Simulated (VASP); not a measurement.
# Be2Se3 (P6mm) in VASP: relaxation of cell and atoms with PBE

Aim: the relaxation of cell and atoms of Be2Se3 with PBE.

Everything below comes from runs of VASP 6.6.1. Logs are shortened: lines on timing, memory, paths and dates and some standing lists are left out, and cuts for length are marked.

### Step 1. The cell of the first run

Symmetry: P6mm, No. 183, hexagonal system. The conventional cell has a = 4.681 Å, b = 4.681 Å, c = 5.380 Å, α = 90.00°, β = 90.00°, γ = 120.00°. Be (site symmetry 3m) has 5 Se at 2.47 to 2.91 Å and 3 Be at 2.70 Å within 3.3 Å. Within 3.5 Å of Se (site symmetry 3m) lie 2 Be at 2.47 to 2.91 Å and 6 Se at 2.70 to 3.40 Å. Se (site symmetry 6mm) has 6 Be at 2.83 Å and 6 Se at 3.40 Å within 3.7 Å.

The cell was generated, and may not be a known phase.

### Step 2. Relaxation of cell and atoms, PBE

INCAR

```
SYSTEM = Be2Se3
  PREC = Accurate
  ENCUT = 600
  EDIFF = 1E-7
  ISMEAR = 0
  SIGMA = 0.2
  LREAL = .FALSE.
  LASPH = .TRUE.
  NELM = 120
  ALGO = Normal
  ISIF = 3
  LWAVE = .FALSE.
  LCHARG = .FALSE.
  GGA = PE
  IBRION = 2
  NSW = 36
  EDIFFG = -0.08
  GGA_COMPAT = .FALSE.
  NELMIN = 4
```

KPOINTS

```
Automatic mesh
0
G
  4 4 3
  0 0 0
```

POSCAR

```
Be2Se3
1.0
    4.6811453300      0.0000000000      0.0000000000
   -2.3405726600      4.0539907700      0.0000000000
    0.0000000000      0.0000000000      5.3802275100
Be Se
2 3
Direct
    0.3333333300      0.6666666700      0.4427024200
    0.6666666700      0.3333333300      0.4427024200
    0.3333333300      0.6666666700      0.9844926000
    0.6666666700      0.3333333300      0.9844926000
    0.0000000000      0.0000000000      0.6004583400
```

Potentials or basis: VASP PAW PBE potentials, release 64 (Be, Se).

The run is started by

```
$ cat potpaw_PBE.64/Be/POTCAR potpaw_PBE.64/Se/POTCAR > POTCAR
$ mpirun -np 1 vasp_std > vasp.out
```

OUTCAR:

```text
SYSTEM = Be2Se3
   PREC = Accurate
   ENCUT = 600
   EDIFF = 1E-7
   ISMEAR = 0
   LREAL = .FALSE.
   LASPH = .TRUE.
   NELM = 120
   ISIF = 3
   GGA = PE
   IBRION = 2
   NSW = 36
   EDIFFG = -0.08
   NELMIN = 4

 ion  position               nearest neighbor table
   1  0.333  0.667  0.443-   3 2.47
   2  0.667  0.333  0.443-   4 2.47
   3  0.333  0.667  0.984-   1 2.47   4 2.70   4 2.70   4 2.70
   4  0.667  0.333  0.984-   2 2.47   3 2.70   3 2.70   3 2.70
   5  0.000  0.000  0.600-

  LATTYP: Found a hexagonal cell.
 ALAT       =     4.6811453300
 C/A-ratio  =     1.1493399864

  Lattice vectors:

 A1 = (   4.6811453300,   0.0000000000,   0.0000000000)
 A2 = (  -2.3405726600,   4.0539907700,   0.0000000000)
 A3 = (   0.0000000000,   0.0000000000,   5.3802275100)

Analysis of symmetry for initial positions (statically):
=====================================================================
 Subroutine PRICEL returns:
 Original cell was already a primitive cell.

 Routine SETGRP: Setting up the symmetry group for a
 hexagonal supercell.

 Subroutine GETGRP returns: Found 12 space group operations
 (whereof 12 operations were pure point group operations)
 out of a pool of 24 trial point group operations.

The static configuration has the point symmetry C_6v.

Analysis of symmetry for dynamics (positions and initial velocities):
=====================================================================
 Subroutine PRICEL returns:
 Original cell was already a primitive cell.

 Routine SETGRP: Setting up the symmetry group for a
 hexagonal supercell.

 Subroutine GETGRP returns: Found 12 space group operations
 (whereof 12 operations were pure point group operations)
 out of a pool of 24 trial point group operations.

The dynamic configuration has the point symmetry C_6v.

 Subroutine INISYM returns: Found 12 space group operations
 (whereof 12 operations are pure point group operations),
 and found     1 'primitive' translations

----------------------------------------------------------------------------------------

                                     Primitive cell

  volume of cell :     102.1023

  direct lattice vectors                    reciprocal lattice vectors
     4.681145330  0.000000000  0.000000000     0.213622934  0.123335258  0.000000000
    -2.340572660  4.053990770  0.000000000     0.000000000  0.246670517  0.000000000
     0.000000000  0.000000000  5.380227510     0.000000000  0.000000000  0.185865746

  length of vectors
     4.681145330  4.681145324  5.380227510     0.246670517  0.246670517  0.185865746

  position of ions in fractional coordinates (direct lattice)
     0.333333330  0.666666670  0.442702420
     0.666666670  0.333333330  0.442702420
     0.333333330  0.666666670  0.984492600
     0.666666670  0.333333330  0.984492600
     0.000000000  0.000000000  0.600458340

  ion indices of the primitive-cell ions
   primitive index   ion index
                 1           1
                 2           2
                 3           3
                 4           4
                 5           5

----------------------------------------------------------------------------------------

 KPOINTS: Automatic mesh

Automatic generation of k-mesh.
 Grid dimensions read from file:
 generate k-points for:    4    4    3

 Generating k-lattice:

  Cartesian coordinates                     Fractional coordinates (reciprocal lattice)
     0.053405734  0.030833815  0.000000000     0.250000000  0.000000000  0.000000000
     0.000000000  0.061667629  0.000000000     0.000000000  0.250000000  0.000000000
     0.000000000  0.000000000  0.061955249     0.000000000  0.000000000  0.333333333

  Length of vectors
     0.061667629  0.061667629  0.061955249

  Shift w.r.t. Gamma in fractional coordinates (k-lattice)
     0.000000000  0.000000000  0.000000000

 Subroutine IBZKPT returns following result:
 ===========================================

 Found      8 irreducible k-points:

 Following reciprocal coordinates:
            Coordinates               Weight
  0.000000  0.000000  0.000000      1.000000
  0.250000  0.000000  0.000000      6.000000
  0.500000  0.000000  0.000000      3.000000
  0.250000  0.250000  0.000000      6.000000
  0.000000  0.000000  0.333333      2.000000
  0.250000  0.000000  0.333333     12.000000
  0.500000  0.000000  0.333333      6.000000
  0.250000  0.250000  0.333333     12.000000
   k-points           NKPTS =      8   k-points in BZ     NKDIM =      8   number of bands    NBANDS=     15
   number of dos      NEDOS =    301   number of ions     NIONS =      5
   total plane-waves  NPLWV =  76800
   dimension x,y,z NGX =    40 NGY =   40 NGZ =   48
   dimension x,y,z NGXF=    80 NGYF=   80 NGZF=   96
   ions per type =               2   3
   NGX,Y,Z   is equivalent  to a cutoff of  14.21, 14.21, 14.83 a.u.
   NGXF,Y,Z  is equivalent  to a cutoff of  28.41, 28.41, 29.66 a.u.
 SYSTEM =  Be2Se3
   PREC   = accura    normal or accurate (medium, high low for compatibility)
   ISTART =      0    job   : 0-new  1-cont  2-samecut
   ICHARG =      2    charge: 1-file 2-atom 10-const
   ISPIN  =      1    spin polarized calculation?
   LNONCOLLINEAR =      F non collinear calculations
   LSORBIT =      F    spin-orbit coupling
   LASPH  =      T    aspherical Exc in radial PAW
   ENCUT  =  600.0 eV  44.10 Ry    6.64 a.u.   9.35  9.35 10.75*2*pi/ulx,y,z
   NELM   =    120;   NELMIN=  4; NELMDL= -5     # of ELM steps
   EDIFF  = 0.1E-06   stopping-criterion for ELM
   LREAL  =      F    real-space projection
   EDIFFG = -.8E-01   stopping-criterion for IOM
   NSW    =     36    number of steps for IOM
   IBRION =      2    ionic relax: 0-MD 1-quasi-New 2-CG
   NFREE  =      1    steps in history (QN), initial steepest desc. (CG)
   ISIF   =      3    stress and relaxation
   ISYM   =      2    0-nonsym 1-usesym 2-fastsym
   POTIM  = 0.5000    time-step for ionic-motion
   TEBEG  =    0.0;   TEEND  =   0.0 temperature during run
   PSTRESS=    0.0 pullay stress
   NELECT =      22.0000    total number of electrons
   NUPDOWN=      -1.0000    fix difference up-down
   EMIN   =  10.00;   EMAX   =-10.00  energy-range for DOS
   EFERMI =   0.00;   METHOD = LEGACY
   ISMEAR =     0;   SIGMA  =   0.20  broadening in eV -4-tet -1-fermi 0-gaus
   EFERMI_NEDOS =   21; number of points for ismear=-14 and -15
   IALGO  =     38    algorithm
   IMIX   =      4    mixing-type and parameters
     AMIX     =   0.40;   BMIX     =  1.00
     AMIX_MAG =   1.60;   BMIX_MAG =  1.00
  volume/ion in A,a.u.               =      20.42       137.80
  Fermi-wavevector in a.u.,A,eV,Ry     =   0.981455  1.854682 13.105875  0.963255
  Thomas-Fermi vector in A             =   2.112463
   LORBIT       =      0    0 simple, 1 ext, 2 COOP (PROOUT), +10 PAW based schemes
   GGA     = PE    functional components
   LHFCALC =     F    Hartree Fock is set to
   AEXX    =    0.0000 exact exchange contribution
   IVDW    =     0    specifies the selected vdW correction
   LEPSILON=     F    determine dielectric tensor
   LRPA    =     F    only Hartree local field effects (RPA)
 conjugate gradient relaxation of ions
 non-spin polarized calculation
 Gauss-broadening in eV      SIGMA  =   0.20
  energy-cutoff  :      600.00
  volume of cell :      102.10
 maximum number of plane-waves:      3422
 NGX is ok and might be reduce to    40

--------------------------------------- Ionic step        1  -------------------------------------------

 number of electron      22.0000001 magnetization

 Free energy of the ion-electron system (eV)
  ---------------------------------------------------
  ext. energy  EPLUGINS =         0.00000000
  ---------------------------------------------------
  free energy    TOTEN  =       -15.79507252 eV

  energy without entropy =      -15.74975179  energy(sigma->0) =      -15.77241215

------------------------ aborting loop because EDIFF is reached ----------------------------------------

  FORCE on cell =-STRESS in cart. coord.  units (eV):
  Direction    XX          YY          ZZ          XY          YZ          ZX
  --------------------------------------------------------------------------------------
  -------------------------------------------------------------------------------------
  Total       -3.0738824     -3.0738824     -4.9733311     -0.0000000      0.0000000      0.0000000
  in kB      -48.2350036    -48.2350035    -78.0409304     -0.0000001      0.0000000      0.0000000
  external PRESSURE =     -58.1703125 kB  Pullay stress =       0.0000000 kB
[... 98 lines left out ...]
  FREE ENERGIE OF THE ION-ELECTRON SYSTEM (eV)
  ---------------------------------------------------
  free  energy   TOTEN  =       -16.2789987631 eV

  energy  without entropy=      -16.2258279373  energy(sigma->0) =      -16.25241335

[... ionic steps 4 to 7 ...]

--------------------------------------- Ionic step        8  -------------------------------------------

 number of electron      21.9999999 magnetization

 E-fermi :   4.9041     XC(G=0):  -9.7968

 val. band max:        4.8359933471   @ k =   0.2500   0.0000   0.3333
 cond. band min:       5.1461071333   @ k =   0.0000   0.0000   0.0000
 fundamental gap:      0.3101137862
 Fermi energy:         4.9041462555

 k-point     1 :       0.0000    0.0000    0.0000
  band No.  band energies     occupation
      1     -11.1290      2.00000
      2      -8.3177      2.00000
      3      -5.9019      2.00000
      4      -1.6996      2.00000
      5      -0.3126      2.00000
      6      -0.3126      2.00000
      7       1.2844      2.00000
      8       1.2844      2.00000
      9       2.9233      2.00000
     10       3.0875      2.00000
     11       4.2605      1.99999
     12       5.1461      0.08710
     13       5.1461      0.08709
     14       5.3871      0.00064
     15       5.3871      0.00064
[... 199 lines left out ...]
  energy  without entropy=      -16.4449129838  energy(sigma->0) =      -16.47661859

--------------------------------------- Ionic step       10  -------------------------------------------

 number of electron      21.9999999 magnetization

 Free energy of the ion-electron system (eV)
  ---------------------------------------------------
  ext. energy  EPLUGINS =         0.00000000
  ---------------------------------------------------
  free energy    TOTEN  =       -16.50942710 eV

  energy without entropy =      -16.44617149  energy(sigma->0) =      -16.47779929

 E-fermi :   4.9287     XC(G=0):  -9.8085

 val. band max:        4.8579302128   @ k =   0.2500   0.0000   0.3333
 cond. band min:       5.1721973942   @ k =   0.0000   0.0000   0.0000
 fundamental gap:      0.3142671814
 Fermi energy:         4.9286708413

 k-point     1 :       0.0000    0.0000    0.0000
  band No.  band energies     occupation
      1     -11.1188      2.00000
      2      -8.2948      2.00000
      3      -5.8788      2.00000
      4      -1.6854      2.00000
      5      -0.2989      2.00000
      6      -0.2989      2.00000
      7       1.2948      2.00000
      8       1.2948      2.00000
      9       2.9554      2.00000
     10       3.1035      2.00000
     11       4.2873      1.99999
     12       5.1722      0.08507
     13       5.1722      0.08507
     14       5.4068      0.00072
     15       5.4068      0.00072
[... 156 lines left out ...]
  FREE ENERGIE OF THE ION-ELECTRON SYSTEM (eV)
  ---------------------------------------------------
  free  energy   TOTEN  =       -16.5094270950 eV

  energy  without entropy=      -16.4461714924  energy(sigma->0) =      -16.47779929

 reached required accuracy - stopping structural energy minimisation
```

Run time: 2.4 min. Hardware: 1 thread of Intel Xeon 8481C, shared host; peak memory 0.27 GiB.

What came out:

```
Free energy                           : -16.5094 eV
Relaxed volume                        : 17.94 Å³/atom
Relaxed cell                          : a = 4.487 Å, b = 4.487 Å, c = 5.143 Å, α = 90.00°, β = 90.00°, γ = 120.00°
Space group after relaxing (to 0.1 Å) : P6mm (No. 183)
Energy gained by relaxing             : 142.9 meV/atom
Ionic steps                           : 10
Pressure after relaxing               : 0.1 GPa
Largest force after relaxing          : 0.057 eV/Å
```

Forces in eV/Å, atoms in the order of the input:
```
Be   0.000  0.000  0.048
Be   0.000  0.000  0.048
Se   0.000  0.000 -0.020
Se   0.000  0.000 -0.020
Se   0.000  0.000 -0.057
```

Step by step:
| step | energy change (eV) | largest force (eV/Å) | pressure (GPa) | volume (Å³) |
| --- | --- | --- | --- | --- |
| 1 | 0.0000 | 1.5547 | -5.82 | 102.10 |
| 2 | -0.4470 | 1.4494 | -0.60 | 91.52 |
| 3 | -0.4839 | 1.3690 | 2.25 | 87.77 |
| 4 | -0.6159 | 0.8040 | 1.58 | 88.41 |
| 5 | -0.6850 | 0.3674 | 1.00 | 89.28 |
| 6 | -0.7068 | 0.1200 | -1.02 | 91.33 |
| 7 | -0.7109 | 0.1054 | -0.48 | 90.71 |
| 8 | -0.7132 | 0.0846 | -0.02 | 89.94 |
| 9 | -0.7133 | 0.0805 | 0.07 | 89.79 |
| 10 | -0.7144 | 0.0567 | 0.07 | 89.69 |

Final structure:
```
Be Se
1.0
     4.48740    0.00000    0.00000
    -2.24370    3.88620    0.00000
     0.00000    0.00000    5.14334
Be Se
2 3
Direct
  0.33333 0.66667 0.45178
  0.66667 0.33333 0.45178
  0.33333 0.66667 0.00973
  0.66667 0.33333 0.00973
  0.00000 0.00000 0.53183
```

Caveat: the k points lie up to 0.41 Å⁻¹ apart in the final cell; the highest band isn't always empty, so the run may have too few bands; the relaxation stopped at a loose force limit of 0.08 eV/Å, so its end isn't a converged minimum.

Refining the calculation:

There is a warning in the output of the VASP run above:

```
Your highest band is occupied at some k-points! Unless you are
performing a calculation for an insulator or semiconductor, without
unoccupied bands, you have included TOO FEW BANDS!! Please increase
the parameter NBANDS in file INCAR to ensure that the highest band
is unoccupied at all k-points. It is always recommended to include
a few unoccupied bands to accelerate the convergence of
molecular-dynamics runs (even for insulators or semiconductors),
since the presence of unoccupied bands improves wavefunction
prediction and helps to suppress 'band-crossings'.
```

With 15 bands the highest one wasn't always empty. A run without an empty band can't tell whether further states should be occupied, and if they should, its results are off.

The run was repeated with this line in the INCAR, and nothing else changed:

```
NBANDS = 21
```

The warning no longer appears.

|  | first run | second run |
| --- | --- | --- |
| energy per atom, σ → 0 (eV) | -3.2956 | -3.2956 |
| relaxed volume per atom (Å³) | 17.94 | 17.94 |
| relaxed length of the first cell vector (Å) | 4.487 | 4.487 |
| relaxed length of the third cell vector (Å) | 5.143 | 5.143 |

Here the values hardly move, which could only be known by checking.

Both runs used VASP 6.6.1, the later one in a build with local bug fixes. The second took 113 s on one core of an Intel Xeon 6975P-C, on a shared host.
